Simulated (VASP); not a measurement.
# Vibrations of KTaO3 at several levels of theory, part 3 of 4

How much do the zone-centre frequencies of KTaO3 depend on the functional? The starting structure is a measured crystal structure from the Crystallography Open Database.

VASP 6.6.1.

Results so far: LDA T1u (3) 556.7 cm⁻¹; LDA at the measured cell T1u (3) 526.3 cm⁻¹.

**4. Modes with PBEsol**

Level of this step: PBEsol; plane waves and PAW (Ta_pv, K_sv, O) (VASP).

PBEsol restores the gradient expansion of exchange and is tuned for the cells of solids. The cell comes from a relaxation at this level, not shown (63.53 Å³).

Contents of INCAR:

```
SYSTEM = KTaO3
PREC = Accurate
ENCUT = 520
EDIFF = 1E-08
NELM = 100
ISMEAR = 0
SIGMA = 0.03
LREAL = .FALSE.
ALGO = Normal
GGA = PS
NBANDS = 25
LORBIT = 11
LWAVE = .FALSE.
LCHARG = .FALSE.
KPAR = 4
IBRION = 8
LEPSILON = .TRUE.
ISIF = 2
```

Contents of POSCAR:

```
KTaO3
1.0
    3.9901555422      0.0000000000      0.0000000000
    0.0000000000      3.9901555422      0.0000000000
    0.0000000000      0.0000000000      3.9901555422
Ta K O
1 1 3
Direct
    0.0000000000      0.0000000000      0.0000000000
    0.5000000000      0.5000000000      0.5000000000
    0.0000000000      0.0000000000      0.5000000000
    0.0000000000      0.5000000000      0.0000000000
    0.5000000000      0.0000000000      0.0000000000
```

Contents of KPOINTS:

```
Automatic mesh
0
Gamma
6 6 6
0 0 0
```

The projector-augmented-wave data sets are Ta_pv, K_sv and O (PBE family, release 64).

Started as:

```console
$ mpirun -np 4 vasp_std
```

Log:

```text
[banner, memory and clock lines left out]
running    4 mpi-ranks, on    1 nodes
[...]
|                                                                             |
|               ----> ADVICE to this user running VASP <----                  |
|                                                                             |
|     You enforced a specific xc type in the INCAR file but a different       |
|     [... a line on the potential file left out ...]
|     I HOPE YOU KNOW WHAT YOU ARE DOING!                                     |
|                                                                             |

 LDA part: xc-table for (Slater+PW92), standard interpolation
 POSCAR, INCAR and KPOINTS ok, starting setup
[...]
entering main loop
       N       E                     dE             d eps       ncg     rms          rms(c)
DAV:   1     0.319052673210E+03    0.31905E+03   -0.21249E+04  1000   0.153E+03
DAV:   2    -0.324333807357E+02   -0.35149E+03   -0.34120E+03  1220   0.422E+02
[...]
RMM:  19    -0.367633730985E+00   -0.11195E-07    0.14171E-07  7291   0.551E-04    0.172E-05
 first order change of Fermi-energy  -0.64699E+00
 force on displaced ion       3 direction 1 :  -4.560   0.000   0.000
 Born effective charge ion    3 direction 1 :  -1.690   0.000   0.000
 Linear response progress:
  Degree of freedom:   4/  4
       N       E                     dE             d eps       ncg     rms          rms(c)
RMM:   1    -0.379260118777E+00   -0.37926E+00    0.34053E-01  3898   0.286E+00
RMM:   2    -0.373750987218E+00    0.55091E-02   -0.10216E-02  3373   0.481E-01    0.193E-01
RMM:   3    -0.374907855484E+00   -0.11569E-02   -0.29150E-03  3163   0.228E-01    0.107E-01
RMM:   4    -0.376813396303E+00   -0.19055E-02   -0.11767E-03  3305   0.153E-01    0.385E-02
[...]
RMM:  18    -0.377165706256E+00   -0.61645E-08   -0.27576E-07  4209   0.481E-04    0.427E-06
RMM:  19    -0.377165705016E+00    0.12405E-08   -0.21158E-07  4343   0.478E-04    0.274E-06
RMM:  20    -0.377165696815E+00    0.82008E-08   -0.66047E-08  4354   0.476E-04    0.255E-06
 first order change of Fermi-energy   0.49402E+00
 force on displaced ion       3 direction 3 :   0.000   0.000 -11.871
 Born effective charge ion    3 direction 3 :   0.000   0.000  -6.644
 Born effective charges drift removed
 Linear response finished
```

It took 4.2 min on 4 MPI ranks of AMD EPYC 9R14 (Zen 4), shared host; peak memory 1.8 GiB.

From OUTCAR (step 4):

```text
  Total        0.0008398      0.0008398      0.0008398     -0.0000000     -0.0000000     -0.0000000
  in kB        0.0211788      0.0211788      0.0211788     -0.0000000     -0.0000000     -0.0000000
  external PRESSURE =       0.0211788 kB  Pullay stress =       0.0000000 kB

 POSITION                                       TOTAL-FORCE (eV/Angst)
 -----------------------------------------------------------------------------------
      0.00000      0.00000      0.00000         0.000000      0.000000      0.000000
      1.99508      1.99508      1.99508         0.000000      0.000000      0.000000
      0.00000      0.00000      1.99508         0.000000      0.000000      0.000000
      0.00000      1.99508      0.00000         0.000000      0.000000      0.000000
      1.99508      0.00000      0.00000         0.000000      0.000000      0.000000
 -----------------------------------------------------------------------------------
    total drift:                                0.000000     -0.000000      0.000000

 MACROSCOPIC STATIC DIELECTRIC TENSOR (including local field effects in DFT)
 ------------------------------------------------------
           5.598477     0.000000    -0.000000
           0.000000     5.598477    -0.000000
           0.000000     0.000000     5.598477
 ------------------------------------------------------

 MACROSCOPIC STATIC DIELECTRIC TENSOR IONIC CONTRIBUTION
 ------------------------------------------------------
         302.497889    -0.000000    -0.000000
          -0.000000   302.497889    -0.000000
          -0.000000    -0.000000   302.497889
 ------------------------------------------------------

[... 1 part as in an earlier step ...]

[... 1 further part left out ...]
```

With PBEsol the modes are T1u (3) 532.7, T2u 254.4, T1u (2) 181.4, T1u (1) 75.2 cm⁻¹; the largest shift is -26.5 cm⁻¹, in T1u (1), from LDA.

**5. Modes with PBE**

PBE, the usual starting point, adds the gradient of the density. The cell comes from a relaxation at this level, not shown (65.38 Å³).

Edit INCAR of step 4 so:

```diff
@@ -9,3 +9,3 @@
 ALGO = Normal
-GGA = PS
+GGA = PE
 NBANDS = 25
```

Edit POSCAR of step 4 so:

```diff
@@ -2,5 +2,5 @@
 1.0
-    3.9901555422      0.0000000000      0.0000000000
-    0.0000000000      3.9901555422      0.0000000000
-    0.0000000000      0.0000000000      3.9901555422
+    4.0284645437      0.0000000000      0.0000000000
+    0.0000000000      4.0284645437      0.0000000000
+    0.0000000000      0.0000000000      4.0284645437
 Ta K O
```

KPOINTS is that of step 4.

Started as:

```console
$ mpirun -np 4 vasp_std
```

Log:

```text
[banner, memory and clock lines left out]
running    4 mpi-ranks, on    1 nodes
[...]
LDA part: xc-table for (Slater+PW92), standard interpolation
 POSCAR, INCAR and KPOINTS ok, starting setup
[...]
entering main loop
       N       E                     dE             d eps       ncg     rms          rms(c)
DAV:   1     0.326913939372E+03    0.32691E+03   -0.20978E+04  1000   0.151E+03
DAV:   2    -0.306596137023E+02   -0.35757E+03   -0.34947E+03  1176   0.426E+02
DAV:   3    -0.491489589698E+02   -0.18489E+02   -0.18425E+02  1470   0.956E+01
DAV:   4    -0.497487045106E+02   -0.59975E+00   -0.59917E+00  1613   0.111E+01
[...]
DAV:  15    -0.410666556695E+02    0.50848E-07   -0.11181E-07  1448   0.265E-03    0.554E-04
DAV:  16    -0.410666556460E+02    0.23489E-07   -0.27047E-08  1042   0.112E-03    0.846E-05
DAV:  17    -0.410666556494E+02   -0.34270E-08   -0.11076E-09   850   0.292E-04
   1 F= -.41066656E+02 E0= -.41066656E+02  d E =-.302869E-33
 Linear response reoptimize wavefunctions to high precision
[...]
RMM:  34    -0.370090137732E+00   -0.44230E-09   -0.52352E-07  6313   0.419E-04    0.245E-06
 first order change of Fermi-energy   0.94779E-01
 force on displaced ion       3 direction 1 :  -4.827   0.000   0.000
 Born effective charge ion    3 direction 1 :  -1.676   0.000   0.000
 Linear response progress:
  Degree of freedom:   4/  4
       N       E                     dE             d eps       ncg     rms          rms(c)
RMM:   1    -0.379823509404E+00   -0.37982E+00    0.36582E-01  3885   0.284E+00
RMM:   2    -0.375222766360E+00    0.46007E-02   -0.95613E-03  3329   0.471E-01    0.193E-01
RMM:   3    -0.376545034847E+00   -0.13223E-02   -0.28699E-03  3150   0.230E-01    0.107E-01
RMM:   4    -0.378699845986E+00   -0.21548E-02   -0.12347E-03  3303   0.158E-01    0.390E-02
[...]
RMM:  15    -0.379122258321E+00    0.13792E-08    0.31484E-07  4457   0.350E-04    0.209E-06
RMM:  16    -0.379122265277E+00   -0.69563E-08   -0.33811E-07  4369   0.330E-04    0.167E-06
RMM:  17    -0.379122264131E+00    0.11461E-08   -0.39778E-08  4198   0.318E-04    0.926E-07
 first order change of Fermi-energy  -0.75673E-01
 force on displaced ion       3 direction 3 :  -0.000   0.000  -9.453
 Born effective charge ion    3 direction 3 :   0.000   0.000  -6.672
 Born effective charges drift removed
 Linear response finished
```

The job ended after 4.8 min (4 MPI ranks; peak memory 1.9 GiB; 19 min of CPU time).

From OUTCAR (step 5):

```text
  Total        0.0018952      0.0018952      0.0018952     -0.0000000     -0.0000000      0.0000000
  in kB        0.0464453      0.0464453      0.0464453     -0.0000000     -0.0000000      0.0000000
  external PRESSURE =       0.0464453 kB  Pullay stress =       0.0000000 kB

 POSITION                                       TOTAL-FORCE (eV/Angst)
 -----------------------------------------------------------------------------------
      0.00000      0.00000      0.00000         0.000000      0.000000      0.000000
      2.01423      2.01423      2.01423         0.000000      0.000000      0.000000
      0.00000      0.00000      2.01423         0.000000      0.000000      0.000000
      0.00000      2.01423      0.00000         0.000000      0.000000      0.000000
      2.01423      0.00000      0.00000         0.000000      0.000000      0.000000
 -----------------------------------------------------------------------------------
    total drift:                                0.000000     -0.000000      0.000000

 MACROSCOPIC STATIC DIELECTRIC TENSOR (including local field effects in DFT)
 ------------------------------------------------------
           5.540051     0.000000     0.000000
          -0.000000     5.540051    -0.000000
           0.000000     0.000000     5.540051
 ------------------------------------------------------

 MACROSCOPIC STATIC DIELECTRIC TENSOR IONIC CONTRIBUTION
 ------------------------------------------------------
           3.653151     0.000000     0.000000
           0.000000     3.653151     0.000000
           0.000000     0.000000     3.653151
 ------------------------------------------------------

[... 1 part as in an earlier step ...]

[... 1 further part left out ...]
```

With PBE the modes are T1u (3) 505.6, T2u 263.2, T1u (2) 179.6, T1u (1) -68.4 cm⁻¹; T1u (1), real with LDA, turns imaginary. Imaginary, given as negative numbers: T1u (1).

**6. Modes with PBEsol + D3(BJ)**

D3 with Becke-Johnson damping keeps a finite attraction at short range. The cell comes from a relaxation at this level, not shown (62.61 Å³).

Edit INCAR of step 5 so:

```diff
@@ -9,3 +9,4 @@
 ALGO = Normal
-GGA = PE
+GGA = PS
+IVDW = 12
 NBANDS = 25
@@ -15,4 +16,6 @@
 KPAR = 4
-IBRION = 8
-LEPSILON = .TRUE.
+IBRION = 6
+NFREE = 2
+POTIM = 0.015
+NSW = 1
 ISIF = 2
```

Edit POSCAR of step 5 so:

```diff
@@ -2,5 +2,5 @@
 1.0
-    4.0284645437      0.0000000000      0.0000000000
-    0.0000000000      4.0284645437      0.0000000000
-    0.0000000000      0.0000000000      4.0284645437
+    3.9708861236      0.0000000000      0.0000000000
+    0.0000000000      3.9708861236      0.0000000000
+    0.0000000000      0.0000000000      3.9708861236
 Ta K O
```

KPOINTS is that of step 5.

Started as:

```console
$ mpirun -np 4 vasp_std
```

Log:

```text
[banner, memory and clock lines left out]
running    4 mpi-ranks, on    1 nodes
[...]
[... a notice as in an earlier step ...]

 LDA part: xc-table for (Slater+PW92), standard interpolation
 POSCAR, INCAR and KPOINTS ok, starting setup
[...]
entering main loop
       N       E                     dE             d eps       ncg     rms          rms(c)
DAV:   1     0.323726879680E+03    0.32373E+03   -0.21058E+04  1000   0.152E+03
DAV:   2    -0.323313159791E+02   -0.35606E+03   -0.34758E+03  1201   0.431E+02
DAV:   3    -0.499970122786E+02   -0.17666E+02   -0.17603E+02  1405   0.939E+01
DAV:   4    -0.506733258316E+02   -0.67631E+00   -0.67556E+00  1663   0.115E+01
[...]
DAV:  15    -0.429095774358E+02   -0.39492E-07   -0.11960E-07  1286   0.248E-03    0.530E-04
DAV:  16    -0.429095773936E+02    0.42260E-07   -0.17407E-08  1031   0.994E-04    0.138E-04
DAV:  17    -0.429095773895E+02    0.40486E-08   -0.12952E-09   794   0.284E-04
   1 F= -.44072111E+02 E0= -.44072111E+02  d E =-.347567E-12
[... from here on, the cycles between the ionic steps are left out ...]
   2 F= -.44071746E+02 E0= -.44071746E+02  d E =-.312836E-35
   3 F= -.44071746E+02 E0= -.44071746E+02  d E =-.478036E-30
   4 F= -.44071651E+02 E0= -.44071651E+02  d E =-.915805E-28
   5 F= -.44071651E+02 E0= -.44071651E+02  d E =-.860428E-27
   6 F= -.44071613E+02 E0= -.44071613E+02  d E =-.255284E-26
   7 F= -.44071613E+02 E0= -.44071613E+02  d E =-.333558E-26
   8 F= -.44070587E+02 E0= -.44070587E+02  d E =-.371297E-26
   9 F= -.44070587E+02 E0= -.44070587E+02  d E =-.375432E-26
 Finite differences progress:
  Degree of freedom:   4/  4
  Displacement:        2/  2
  Total:               8/  8
```

Elapsed: 66 s, on 4 MPI ranks; peak memory 1.2 GiB.

Parts of OUTCAR (step 6):

```text
 Edisp (eV)   -1.16253

 Edisp (eV)   -1.16253

  Total      -0.00192    -0.00192     0.02361     0.00000     0.00000     0.00000
  in kB      -0.04919    -0.04919     0.60402     0.00000     0.00000     0.00000
  external pressure =        0.17 kB  Pullay stress =        0.00 kB

 POSITION                                       TOTAL-FORCE (eV/Angst)
 -----------------------------------------------------------------------------------
      0.00000      0.00000      0.00000        -0.000000      0.000000     -0.032816
      1.98544      1.98544      1.98544        -0.000000      0.000000     -0.010624
      0.00000      0.00000      1.97044         0.000000      0.000000      0.203721
      0.00000      1.98544      0.00000        -0.000000      0.000000     -0.080141
      1.98544      0.00000      0.00000        -0.000000      0.000000     -0.080141
 -----------------------------------------------------------------------------------
    total drift:                               -0.000000     -0.000000     -0.000274

  FREE ENERGIE OF THE ION-ELECTRON SYSTEM (eV)
  ---------------------------------------------------
  free  energy   TOTEN  =       -44.0705870220 eV

  energy  without entropy=      -44.0705870220  energy(sigma->0) =      -44.07058702

[... 1 part as in an earlier step ...]

[... 2 further parts left out ...]
[key lines of the parts left out:]
E-fermi :   1.9713
```

The last energy, forces and stress in OUTCAR belong to the last displaced cell, not to that of POSCAR.

With PBEsol + D3(BJ) the modes are T1u (3) 554.1, T2u 249.6, T1u (2) 187.2, T1u (1) 103.2 cm⁻¹; the largest shift is +6.1 cm⁻¹, in T2u, from LDA.

**7. Modes with r2SCAN**

r2SCAN adds the kinetic-energy density, costs more than a GGA and is run with LASPH. The cell comes from a relaxation at this level, not shown (63.80 Å³).

Edit INCAR of step 6 so:

```diff
@@ -9,4 +9,4 @@
 ALGO = Normal
-GGA = PS
-IVDW = 12
+METAGGA = R2SCAN
+LASPH = .TRUE.
 NBANDS = 25
```

Edit POSCAR of step 6 so:

```diff
@@ -2,5 +2,5 @@
 1.0
-    3.9708861236      0.0000000000      0.0000000000
-    0.0000000000      3.9708861236      0.0000000000
-    0.0000000000      0.0000000000      3.9708861236
+    3.9958782954      0.0000000000      0.0000000000
+    0.0000000000      3.9958782954      0.0000000000
+    0.0000000000      0.0000000000      3.9958782954
 Ta K O
```

KPOINTS is that of step 6.

Started as:

```console
$ mpirun -np 4 vasp_std
```

Log:

```text
[banner, memory and clock lines left out]
running    4 mpi-ranks, on    1 nodes
[...]
[... a notice as in an earlier step ...]

 LDA part: xc-table for (None), standard interpolation
 POSCAR, INCAR and KPOINTS ok, starting setup
[...]
entering main loop
       N       E                     dE             d eps       ncg     rms          rms(c)
DAV:   1     0.276592450089E+03    0.27659E+03   -0.21484E+04  1000   0.156E+03
DAV:   2    -0.882029222179E+02   -0.36480E+03   -0.35632E+03  1229   0.439E+02
DAV:   3    -0.106739217801E+03   -0.18536E+02   -0.18470E+02  1568   0.962E+01
DAV:   4    -0.107132048873E+03   -0.39283E+00   -0.39225E+00  1518   0.102E+01
[...]
DAV:  14    -0.871636508741E+02    0.17808E-05   -0.42312E-06  1302   0.120E-02    0.148E-03
DAV:  15    -0.871636507931E+02    0.80948E-07   -0.27370E-07  1543   0.334E-03    0.127E-03
DAV:  16    -0.871636508008E+02   -0.77080E-08   -0.13463E-08  1085   0.945E-04
   1 F= -.87163651E+02 E0= -.87163651E+02  d E =-.195543E-21
[... from here on, the cycles between the ionic steps are left out ...]
   2 F= -.87163481E+02 E0= -.87163481E+02  d E =-.669370E-18
   3 F= -.87163481E+02 E0= -.87163481E+02  d E =-.113363E-30
   4 F= -.87163151E+02 E0= -.87163151E+02  d E =-.331490E-21
   5 F= -.87163151E+02 E0= -.87163151E+02  d E =-.333111E-21
   6 F= -.87163083E+02 E0= -.87163083E+02  d E =-.374236E-21
   7 F= -.87163083E+02 E0= -.87163083E+02  d E =-.381462E-21
   8 F= -.87162411E+02 E0= -.87162411E+02  d E =-.372854E-21
   9 F= -.87162411E+02 E0= -.87162411E+02  d E =-.498263E-21
 Finite differences progress:
  Degree of freedom:   4/  4
  Displacement:        2/  2
  Total:               8/  8
```

Elapsed: 4.7 min, on 4 MPI ranks; peak memory 1.1 GiB; 19 min of CPU time.

Parts of OUTCAR (step 7):

```text
  Total        0.0070735      0.0070735      0.0312312      0.0000000      0.0000000      0.0000000
  in kB        0.1776258      0.1776258      0.7842647      0.0000000      0.0000000      0.0000000
  external PRESSURE =       0.3798388 kB  Pullay stress =       0.0000000 kB

 POSITION                                       TOTAL-FORCE (eV/Angst)
 -----------------------------------------------------------------------------------
      0.00000      0.00000      0.00000        -0.000000      0.000000      0.005634
      1.99794      1.99794      1.99794        -0.000000      0.000000     -0.010866
      0.00000      0.00000      1.98294         0.000000      0.000000      0.168314
      0.00000      1.99794      0.00000        -0.000000      0.000000     -0.081541
      1.99794      0.00000      0.00000         0.000000      0.000000     -0.081541
 -----------------------------------------------------------------------------------
    total drift:                               -0.000001     -0.000000     -0.003837

  FREE ENERGIE OF THE ION-ELECTRON SYSTEM (eV)
  ---------------------------------------------------
  free  energy   TOTEN  =       -87.1624109782 eV

  energy  without entropy=      -87.1624109782  energy(sigma->0) =      -87.16241098

[... 1 part as in an earlier step ...]

[... 2 further parts left out ...]
[key lines of the parts left out:]
E-fermi :   1.5724
```

With r2SCAN the modes are T1u (3) 533.4, T2u 273.0, T1u (2) 193.2, T1u (1) 47.6 cm⁻¹; the largest shift is -54.1 cm⁻¹, in T1u (1), from LDA.

**A fault in the set-up: too coarse a k mesh for the modes**

The main run discussed here is from an earlier part, so its input isn't shown above.

The reference modes, of the phonon run of KTaO3 at LDA with ENCUT = 520, a 6×6×6 mesh, EDIFF = 1e-08 and a volume of 12.42 Å³ an atom, come from a 6×6×6 mesh. Force constants can need a much denser mesh than the energy does, above all for a soft mode, which is a small difference of large terms, or where a displacement moves states near the Fermi level. VASP doesn't warn of that.

Below, "first run" is the phonon run of KTaO3 at LDA with ENCUT = 520, a 6×6×6 mesh, EDIFF = 1e-08 and a volume of 12.42 Å³ an atom, whose input and log are not printed here. The reruns have denser meshes, and leave the response to a field out to save time. Changes from the first run's INCAR to the rerun's:

```diff
-KPAR = 4
+KPAR = 2
-LEPSILON = .TRUE.
```

The rerun's KPOINTS:

```
Automatic mesh
0
Gamma
14 14 14
0 0 0
```

KPAR sets how the ranks divide the work, and VASP may round the number of bands up to suit it. The runs side by side (optical modes are numbered from each first run's own lowest and followed by their patterns; imaginary ones are negative):

| run | k mesh | optical mode 1 (cm⁻¹) | optical mode 4 (cm⁻¹) | optical mode 7 (cm⁻¹) | wall time |
| --- | --- | --- | --- | --- | --- |
| first run | 6×6×6 | 101.7 | 181.9 | 243.5 | 4 min on 4 ranks |
| the same again | 6×6×6 | 101.7 | 181.8 | 243.5 | 4.8 min on 4 ranks |
| test | 8×8×8 | 108.9 | 182.2 | 245.8 | 3.4 min on 4 ranks |
| test | 10×10×10 | 109.7 | 182.5 | 246.0 | 7.3 min on 4 ranks |
| rerun | 14×14×14 | 109.7 | 182.2 | 246.1 | 7.8 min on 8 ranks |

The last three rows agree within 0.8 cm⁻¹, so the tabulated values have converged to about that. The first run was on 4 MPI ranks of AMD EPYC 9R14 (Zen 4), shared host. The later ones used another build of VASP 6.6.1, on AMD EPYC (Zen 3 and Zen 4) in virtual machines on shared hosts, so their times compare only roughly.

The following had the same fault, and got the rerun's setting too:

| run | quantity | first | rerun | wall time of the rerun |
| --- | --- | --- | --- | --- |
| PBEsol phonon run (step 4) | optical mode 1 (cm⁻¹) | 75.2 | 85.2 | 9.5 min on 8 ranks |
| PBE phonon run (step 5) | optical mode 1 (cm⁻¹) | -68.4 | -57.3 | 8.2 min on 8 ranks |
| PBEsol with D3(BJ) phonon run (step 6) | optical mode 1 (cm⁻¹) | 103.2 | 110.8 | 12 min on 4 ranks |
| r2SCAN phonon run (step 7) | optical mode 1 (cm⁻¹) | 47.6 | 58.3 | 13 min on 8 ranks |

Optical mode 1 goes from 101.7 to 109.7 cm⁻¹ (+7.9 %). The rerun replaces the reference's values. Runs above that weren't repeated still carry their own mesh's error, and shouldn't be taken as converged.

[end of part 3 of 4]

[Lines on the potential files, build, host, timing and source positions are cut from VASP's logs without a mark.]

[Logs are printed without paths, hosts, clocks, repeated set-up lines and the standing remarks that a program may print on its own settings, such as how far it seeks lower states.]

[Hosts, paths, dates, database ids (printed as entryN), source tags and the programs' standing remarks are cut or masked in the printed files.]
